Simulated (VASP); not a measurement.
Write the native input for VASP 6.6.1 that does the following.

```yaml
Task: G0W0 quasiparticle levels
Functional: LDA
Potentials_or_basis: VASP PAW LDA potentials, release 64 (Pb_d_GW, Te_GW)
Cutoff: 500 eV
k_mesh: 4 × 4 × 4
Occupations: gaussian, width 0.01 eV
Spin: no spin polarisation
Dipole_correction: no
GW_scheme: G0W0
GW_iterations: 1
Cutoff_of_the_response_function: 60
Frequency_points: 48
Empty_bands: 30
Further_INCAR_settings: ALGO = EVGW0; EDIFF = 1e-08; NBANDS = 41
```

TePb:

```xyz
2
Lattice="0.0000 3.2678 3.2678 3.2678 0.0000 3.2678 3.2678 3.2678 0.0000" Properties=species:S:1:pos:R:3 pbc="T T T"
Pb    0.0000    0.0000    0.0000
Te    3.2678    3.2678    3.2678
```

The input as run:

POSCAR

```
TePb
1.0
    0.0000000000      3.2678368520      3.2678368520
    3.2678368520      0.0000000000      3.2678368520
    3.2678368520      3.2678368520      0.0000000000
Pb Te
1 1
Direct
    0.0000000000      0.0000000000      0.0000000000
    0.5000000000      0.5000000000      0.5000000000
```

INCAR.step1

```
SYSTEM = TePb
PREC = Accurate
ENCUT = 500
EDIFF = 1E-8
ISMEAR = 0
SIGMA = 0.01
LREAL = .FALSE.
LASPH = .TRUE.
NELM = 100
ALGO = Normal
LWAVE = .TRUE.
LCHARG = .FALSE.
GGA = CA
```

INCAR.step2

```
SYSTEM = TePb
PREC = Accurate
ENCUT = 500
EDIFF = 1E-8
ISMEAR = 0
SIGMA = 0.01
LREAL = .FALSE.
LASPH = .TRUE.
NELM = 1
ALGO = Exact
LWAVE = .TRUE.
LCHARG = .FALSE.
GGA = CA
NBANDS = 41
LOPTICS = .TRUE.
ISTART = 1
```

INCAR.step3

```
SYSTEM = TePb
PREC = Accurate
ENCUT = 500
EDIFF = 1E-8
ISMEAR = 0
SIGMA = 0.01
LREAL = .FALSE.
LASPH = .TRUE.
ALGO = EVGW0
LWAVE = .FALSE.
LCHARG = .FALSE.
GGA = CA
NELMGW = 1
NBANDS = 41
ENCUTGW = 60
NOMEGA = 48
PRECFOCK = Fast
ISTART = 1
NBANDSGW = 19
```

KPOINTS

```
regular mesh
0
G
  4 4 4
  0 0 0
```

Potentials or basis: VASP PAW LDA potentials, release 64 (Pb_d_GW, Te_GW).

The run is started by

```console
$ cat potpaw_LDA.64/Pb_d_GW/POTCAR potpaw_LDA.64/Te_GW/POTCAR > POTCAR
$ cp INCAR.step1 INCAR
$ mpirun -np 1 vasp_std > vasp.out
$ cp INCAR.step2 INCAR
$ mpirun -np 1 vasp_std > vasp.out
$ cp INCAR.step3 INCAR
$ mpirun -np 1 vasp_std > vasp.out
```

It gave:

```yaml
Band_gap_on_the_k_mesh_mean-field_level: 0.70 eV, direct
Quasiparticle_gap: 1.55 eV
Least_direct_quasiparticle_gap: 1.55 eV
```

Caveat: screening cutoff and mesh are small and nothing is extrapolated, so the quasiparticle values aren't converged; spin-orbit coupling is left out, which moves the levels of the heavy elements.

Run time: 4.1 min on 1 thread of Intel Xeon 6975P-C (shared host), peak memory 0.91 GiB.

Follow-up:

There is a warning in the output of the VASP run above:

```
Automatic setting of frequency mesh for GW failed. Frequency mesh
properly not suitable for determining QP energies. Consider
increasing number of kpoints.
```

The frequency grid, with NOMEGA = 48 and OMEGAMAX left to VASP, is too coarse for a Kohn–Sham gap of 0.70 eV. The warning speaks of k-points, but it appears when OMEGAMAX/NOMEGA is more than about half the Kohn–Sham gap, and a denser frequency grid ends it on the same k mesh.

So the calculation was run again with these lines in the INCAR, all else as before:

```
NOMEGA = 96
OMEGAMAX = 30
```

The warning no longer appears. A third run, with NOMEGA = 192, tests whether that is enough.

|  | first run | second run | third run |
| --- | --- | --- | --- |
| quasiparticle gap (eV) | 1.55 | 0.92 | 0.90 |

The coarse grid made the gap 0.63 eV wider than the second run's. Refining further moves it by only 0.02 eV, so about 0.90 eV is the value to keep from these settings. The k mesh, the bands and the response cutoff are unchanged, so this says nothing about their convergence.

All runs used VASP 6.6.1, the later ones in a build with local bug fixes that don't change this comparison. The second took 216 s on one core of an Intel Xeon Platinum 8375C, on a shared host.
